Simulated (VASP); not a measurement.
# Tellurium: structure and properties in VASP

What structure and properties does PBEsol give Tellurium, and how near are they to the measured ones? The steps: relaxing cell and atoms (PBEsol), second relaxation, density, ELF and potential (PBEsol), bands along the symmetry lines (PBEsol), total and projected DOS (PBEsol), vibrations at Γ (PBEsol), band structure (PBEsol + SOC) and relaxing the atoms (PBEsol), changed input. The start is a cell from a database of measured crystal structures.

Main program and level: VASP 6.6.1; PBEsol; plane waves and PAW (Te), in the first sound run; inputs show where later runs differ.

The experiments to compare with:

“Influence of Deposition Method on the Structural and Optical Properties of Ge2Sb2Te5” (2021, pmc:8269865) reports for Te, hexagonal (trigonal), by Raman, 633 nm (bulk reference, 300 K): Raman mode (A1 mode) 120 cm⁻¹ [bulk reference sample; assignment from literature].

The database entry behind the starting cell differs from later determinations by our own check (inner coordinate of an old entry), so it need not match the best structure at ambient conditions.

### 1. The structure

Before any relaxation, the start is as follows. It takes space group P3_121 (No. 152, trigonal). Conventional cell: a = 4.454 Å, b = 4.454 Å, c = 5.924 Å, α = 90.00°, β = 90.00°, γ = 120.00°. Te has 2 Te at 2.86 Å nearest.

As a file:

```cif
data_structure
_symmetry_space_group_name_H-M 'P 1'
_symmetry_Int_Tables_number 1
_cell_length_a 4.4540
_cell_length_b 4.4540
_cell_length_c 5.9240
_cell_angle_alpha 90.000
_cell_angle_beta 90.000
_cell_angle_gamma 120.000
_cell_volume 101.78
loop_
_atom_site_label
_atom_site_type_symbol
_atom_site_fract_x
_atom_site_fract_y
_atom_site_fract_z
_atom_site_occupancy
Te1 Te 0.26900 0.00000 0.33333 1
Te2 Te 0.00000 0.26900 0.66667 1
Te3 Te 0.73100 0.73100 0.00000 1
```

### 2. Relaxing cell and atoms (PBEsol)

The start need not lie at this functional's minimum. ISIF = 3 frees volume, shape and positions, and EDIFFG sets the threshold on forces and stress at which the search stops. PBEsol restores the gradient expansion of exchange and is tuned for the cells of solids.

Contents of INCAR:

```
SYSTEM = Te
PREC = Accurate
ENCUT = 400
EDIFF = 1E-06
NELM = 100
ISMEAR = 0
SIGMA = 0.05
LREAL = .FALSE.
ALGO = Normal
GGA = PS
NBANDS = 15
LORBIT = 11
LWAVE = .FALSE.
LCHARG = .FALSE.
KPAR = 2
IBRION = 2
NSW = 60
ISIF = 3
EDIFFG = -0.01
```

Contents of POSCAR:

```
Te
1.0
    4.4540000000      0.0000000000      0.0000000000
   -2.2270000000      3.8572771485      0.0000000000
    0.0000000000      0.0000000000      5.9240000000
Te
3
Direct
    0.2690000000      0.0000000000      0.3333333333
    0.0000000000      0.2690000000      0.6666666667
    0.7310000000      0.7310000000      0.0000000000
```

Contents of KPOINTS:

```
Automatic mesh
0
Gamma
5 5 4
0 0 0
```

Potentials, in the order of the species: Te (PBE family, release 64).

Run with:

```console
$ mpirun -np 2 vasp_std
```

Output:

```text
[banner, memory and clock lines left out]
running    2 mpi-ranks, on    1 nodes
 distrk:  each k-point on    1 cores,    2 groups
 distr:  one band on    1 cores,    1 groups

 POSCAR found type information on POSCAR Te
 POSCAR found :  1 types and       3 ions
|                                                                             |
|               ----> ADVICE to this user running VASP <----                  |
|                                                                             |
|     You enforced a specific xc type in the INCAR file but a different       |
|     [... a line on the potential file left out ...]
|     I HOPE YOU KNOW WHAT YOU ARE DOING!                                     |
|                                                                             |

 LDA part: xc-table for (Slater+PW92), standard interpolation
 POSCAR, INCAR and KPOINTS ok, starting setup
 FFT: planning ... GRIDC
 FFT: planning ... GRID_SOFT
 FFT: planning ... GRID
 WAVECAR not read
 entering main loop
       N       E                     dE             d eps       ncg     rms          rms(c)
DAV:   1     0.623176757146E+02    0.62318E+02   -0.56470E+03   510   0.782E+02
DAV:   2    -0.658117293871E+01   -0.68899E+02   -0.66091E+02   651   0.128E+02
DAV:   3    -0.105053351904E+02   -0.39242E+01   -0.39050E+01   615   0.350E+01
DAV:   4    -0.105763154419E+02   -0.70980E-01   -0.70974E-01   805   0.549E+00
DAV:   5    -0.105766006987E+02   -0.28526E-03   -0.28526E-03   643   0.339E-01    0.127E+01
DAV:   6    -0.105465390903E+02    0.30062E-01   -0.17950E-02   657   0.799E-01    0.797E+00
DAV:   7    -0.105365795386E+02    0.99596E-02   -0.39783E-02   545   0.117E+00    0.290E-01
DAV:   8    -0.105358134155E+02    0.76612E-03   -0.70215E-03   580   0.481E-01    0.143E-01
DAV:   9    -0.105358341712E+02   -0.20756E-04   -0.18953E-04   720   0.965E-02    0.883E-02
DAV:  10    -0.105358388358E+02   -0.46646E-05   -0.21571E-05   768   0.298E-02    0.140E-02
DAV:  11    -0.105358356105E+02    0.32253E-05   -0.91297E-06   594   0.179E-02    0.552E-03
DAV:  12    -0.105358357275E+02   -0.11701E-06   -0.70088E-07   367   0.519E-03
   1 F= -.10535836E+02 E0= -.10535836E+02  d E =-.105358E+02
 curvature:   0.00 expect dE= 0.000E+00 dE for cont linesearch  0.000E+00
 trial: gam= 0.00000 g(F)=  0.180E-02 g(S)=  0.147E-01 ort = 0.000E+00 (trialstep = 0.100E+01)
 search vector abs. value=  0.165E-01
 bond charge predicted
       N       E                     dE             d eps       ncg     rms          rms(c)
DAV:   1    -0.105731496472E+02   -0.37314E-01   -0.71870E-01   510   0.385E+00    0.860E-01
DAV:   2    -0.105533709476E+02    0.19779E-01   -0.29522E-02   566   0.962E-01    0.472E-01
DAV:   3    -0.105450171989E+02    0.83537E-02   -0.12473E-02   587   0.506E-01    0.289E-01
DAV:   4    -0.105442505437E+02    0.76666E-03   -0.16106E-03   629   0.182E-01    0.466E-01
DAV:   5    -0.105442020135E+02    0.48530E-04   -0.12012E-04   744   0.606E-02    0.258E-02
DAV:   6    -0.105442014741E+02    0.53935E-06   -0.57559E-06   643   0.135E-02
   2 F= -.10544201E+02 E0= -.10544201E+02  d E =-.836575E-02
[...]
3 F= -.10544202E+02 E0= -.10544202E+02  d E =-.836649E-02
[...]
4 F= -.10552814E+02 E0= -.10552814E+02  d E =-.861166E-02
[...]
5 F= -.10562984E+02 E0= -.10562984E+02  d E =-.187819E-01
[...]
6 F= -.10562539E+02 E0= -.10562539E+02  d E =0.444839E-03
[...]
7 F= -.10563482E+02 E0= -.10563482E+02  d E =-.497786E-03
[...]
8 F= -.10563551E+02 E0= -.10563551E+02  d E =-.687194E-04
 trial-energy change:   -0.000069  1 .order   -0.000069   -0.000086   -0.000053
 step:   3.2941(harm=  3.2941)  dis= 0.00142  next Energy=   -10.563593 (dE=-0.111E-03)
 bond charge predicted
       N       E                     dE             d eps       ncg     rms          rms(c)
DAV:   1    -0.105636353264E+02   -0.84811E-04   -0.60551E-03   545   0.398E-01    0.506E-02
DAV:   2    -0.105636055340E+02    0.29792E-04   -0.14650E-04   594   0.717E-02    0.260E-02
DAV:   3    -0.105635889438E+02    0.16590E-04   -0.31330E-05   678   0.310E-02    0.114E-02
DAV:   4    -0.105635891498E+02   -0.20601E-06   -0.35549E-06   601   0.104E-02
   9 F= -.10563589E+02 E0= -.10563589E+02  d E =-.107296E-03
 curvature:  -1.73 expect dE=-0.159E-05 dE for cont linesearch -0.681E-08
 trial: gam= 0.03514 g(F)=  0.464E-06 g(S)=  0.457E-06 ort =-0.528E-06 (trialstep = 0.168E+01)
 search vector abs. value=  0.972E-06
 reached required accuracy - stopping structural energy minimisation
```

Run time: 38 s. Hardware: 2 MPI ranks of AMD EPYC 7R43, shared host; peak memory 0.32 GiB; 75 s of CPU time.

The logs omit lines about the potential files and the build; timing stands in the text.

OUTCAR, selected parts (step 2):

```text
ion  position               nearest neighbor table
   1  0.269  0.000  0.333-   3 2.86   2 2.86   3 3.47   3 3.47   2 3.47   2 3.47
   2  0.000  0.269  0.667-   3 2.86   1 2.86   3 3.47   3 3.47   1 3.47   1 3.47
   3  0.731  0.731  0.000-   1 2.86   2 2.86   1 3.47   2 3.47   2 3.47   1 3.47

  LATTYP: Found a hexagonal cell.
 ALAT       =     4.4540000000
 C/A-ratio  =     1.3300404131

 Subroutine GETGRP returns: Found  6 space group operations
 (whereof  2 operations were pure point group operations)

The static configuration has the point symmetry C_2 .
 The point group associated with its full space group is D_3 .

 Found     17 irreducible k-points:

   k-points           NKPTS =     17   k-points in BZ     NKDIM =     17   number of bands    NBANDS=     15

   dimension x,y,z NGX =    30 NGY =   30 NGZ =   40
   dimension x,y,z NGXF=    60 NGYF=   60 NGZF=   80

   ENCUT  =  400.0 eV  29.40 Ry    5.42 a.u.   7.26  7.26  9.66*2*pi/ulx,y,z

   NELECT =      18.0000    total number of electrons

 k-points in reciprocal lattice and weights: Automatic mesh
   0.00000000  0.00000000  0.00000000       0.010
   0.20000000 -0.00000000  0.00000000       0.060
   0.40000000  0.00000000  0.00000000       0.060
   0.20000000  0.20000000  0.00000000       0.060
   0.40000000  0.20000000  0.00000000       0.060
   0.00000000  0.00000000  0.25000000       0.020
   0.20000000 -0.00000000  0.25000000       0.060
   0.00000000  0.20000000  0.25000000       0.060
   0.40000000  0.00000000  0.25000000       0.060
[...]
0.20000000  0.20000000  0.50000000       0.060
   0.40000000  0.20000000  0.50000000       0.060

 average (electrostatic) potential at core
       1 -88.3195       2 -88.3195       3 -88.3195

 E-fermi :   6.5711

 k-point     1 :       0.0000    0.0000    0.0000
  band No.  band energies     occupation
    ...
      5       3.8735      2.00000
      6       3.8735      2.00000
      7       4.7378      2.00000
      8       4.7378      2.00000
      9       5.4227      2.00000
     10       7.4819      0.00000
     11       7.4819      0.00000
     12       8.1712      0.00000
     13      11.2862      0.00000
     14      11.2862      0.00000
    ...

 k-point     2 :       0.2000   -0.0000    0.0000
  band No.  band energies     occupation
    ...
      5       2.7305      2.00000
      6       3.1868      2.00000
      7       5.3786      2.00000
      8       5.5318      2.00000
      9       5.6982      2.00000
     10       7.2159      0.00000
     11       7.4041      0.00000
     12       7.8958      0.00000
     13      10.2587      0.00000
     14      11.4783      0.00000
    ...

 k-point     3 :       0.4000    0.0000    0.0000
  band No.  band energies     occupation
    ...
      5       1.8511      2.00000
      6       2.5749      2.00000
      7       3.2045      2.00000
      8       5.6526      2.00000
      9       5.7548      2.00000
     10       7.0724      0.00000
     11       7.1878      0.00000
     12       9.1032      0.00000
     13       9.8800      0.00000
     14      13.3034      0.00000
    ...

  Total        0.0011323      0.0011323      0.0050877      0.0000000      0.0000000      0.0000000
  in kB        0.0187697      0.0187697      0.0843381      0.0000000      0.0000000      0.0000000
  external PRESSURE =       0.0406259 kB  Pullay stress =       0.0000000 kB

  energy-cutoff  :      400.00
  volume of cell :       96.65
      direct lattice vectors                 reciprocal lattice vectors
     4.325347106 -0.000000000 -0.000000000     0.231195318  0.133480679  0.000000000
    -2.162673553  3.745860474  0.000000000    -0.000000000  0.266961358 -0.000000000
    -0.000000000  0.000000000  5.965341725     0.000000000 -0.000000000  0.167634990

 POSITION                                       TOTAL-FORCE (eV/Angst)
 -----------------------------------------------------------------------------------
      1.21879      0.00000      1.98845         0.001790     -0.000000     -0.000000
     -0.60940      1.05550      3.97689        -0.000895      0.001550      0.000000
      1.55328      2.69036      0.00000        -0.000895     -0.001550     -0.000000
 -----------------------------------------------------------------------------------
    total drift:                               -0.000000     -0.000000      0.000000

  FREE ENERGIE OF THE ION-ELECTRON SYSTEM (eV)
  ---------------------------------------------------
  free  energy   TOTEN  =       -10.5635891498 eV

  energy  without entropy=      -10.5635891498  energy(sigma->0) =      -10.56358915

 reached required accuracy - stopping structural energy minimisation

 total charge
# of ion       s       p       d       tot
------------------------------------------
    1        1.438   1.800   0.046   3.285
    2        1.438   1.800   0.046   3.285
    3        1.438   1.800   0.046   3.285
--------------------------------------------------
tot          4.314   5.401   0.139   9.854

[... 3 further parts left out ...]
```

CONTCAR:

```
Te
   1.00000000000000
     4.3253471060388939   -0.0000000000000000   -0.0000000000000000
    -2.1626735530194470    3.7458604740554673    0.0000000000000000
    -0.0000000000000000    0.0000000000000000    5.9653417254547518
  Te
     3
Direct
     0.2817790056938545    0.0000000000000000    0.3333333332999970
     0.0000000000000008    0.2817790056938561    0.6666666667000030
     0.7182209943061447    0.7182209943061439    0.0000000000000000
```

The gap is read on the k-mesh alone, so it is an upper bound where the band edges lie off the mesh. The PAW data sets were made with PBE, which is usual practice but a small mismatch for other functionals. The run keeps the 6 symmetry operations of its start, so it cannot find a distortion of lower symmetry.

The steps of the relaxation:

```
step  energy less that of the first step (eV)  largest force (eV/Å)  pressure (GPa)  volume (Å³)
   1                                   0.0000                0.1115           -0.85       101.78
   2                                  -0.0084                0.2136            0.29        99.14
   3                                  -0.0084                0.2135            0.29        99.14
   4                                  -0.0170                0.1615            0.25        98.35
   5                                  -0.0271                0.0319            0.29        96.08
   6                                  -0.0267                0.0235           -0.42        97.35
   7                                  -0.0276                0.0085           -0.01        96.61
   8                                  -0.0277                0.0059            0.00        96.63
   9                                  -0.0278                0.0018            0.00        96.65
```

```
conventional cell, symmetrised  before  after  change
                         a (Å)   4.454  4.325  -2.9 %
                         b (Å)   4.454  4.325  -2.9 %
                         c (Å)   5.924  5.965  +0.7 %
              volume (Å³/atom)   33.93  32.22  -5.0 %
```

The atoms that moved most (Å, as changes of fractional coordinates times the final cell):

```
atom      dx      dy     dz  length
 Te1   0.055   0.000  0.000   0.055
 Te3  -0.028  -0.048  0.000   0.055
 Te2  -0.028   0.048  0.000   0.055
```

Final coordinates:

```cif
data_structure
_symmetry_space_group_name_H-M 'P 1'
_symmetry_Int_Tables_number 1
_cell_length_a 4.3253
_cell_length_b 4.3253
_cell_length_c 5.9653
_cell_angle_alpha 90.000
_cell_angle_beta 90.000
_cell_angle_gamma 120.000
_cell_volume 96.65
loop_
_atom_site_label
_atom_site_type_symbol
_atom_site_fract_x
_atom_site_fract_y
_atom_site_fract_z
_atom_site_occupancy
Te1 Te 0.28178 0.00000 0.33333 1
Te2 Te 0.00000 0.28178 0.66667 1
Te3 Te 0.71822 0.71822 0.00000 1
```

Numbers from this step:

```
electrons                       : 18
bands                           : 15
irreducible k-points            : 17
symmetry operations             : 6
free energy (TOTEN)             : -10.56 eV
Fermi energy                    : 6.571 eV
pressure                        : 0.004063 GPa
metallic                        : no
valence top at k                : 0.4, 0.2, 0.5
conduction bottom at k          : 0, 0, 0.5
least direct gap at k           : 0.4, 0.2, 0.5
SCF cycles over all ionic steps : 55
gap on the k-mesh               : 0.4493 eV
least direct gap on the k-mesh  : 0.6165 eV
```

It ends with a largest force of 0.002 eV/Å and a pressure of 0.00 GPa. The volume lies -5.0 % from that of the database's start, which holds the thermal and zero-point expansion of its experiment.

[end of part 1 of 5]

[Lines on the potential files, build, host, timing and source positions are cut from VASP's logs without a mark.]

[Logs are printed without paths, hosts, clocks, repeated set-up lines and the standing remarks that a program may print on its own settings, such as how far it seeks lower states.]

[Hosts, paths, dates, database ids (printed as entryN), source tags and the programs' standing remarks are cut or masked in the printed files.]

[A measured line is paired with the nearest computed mode of its activity, which favours agreement.]

[In band tables of VASP the shares of atoms and orbitals are scaled to a sum of 1 inside the atoms' spheres.]
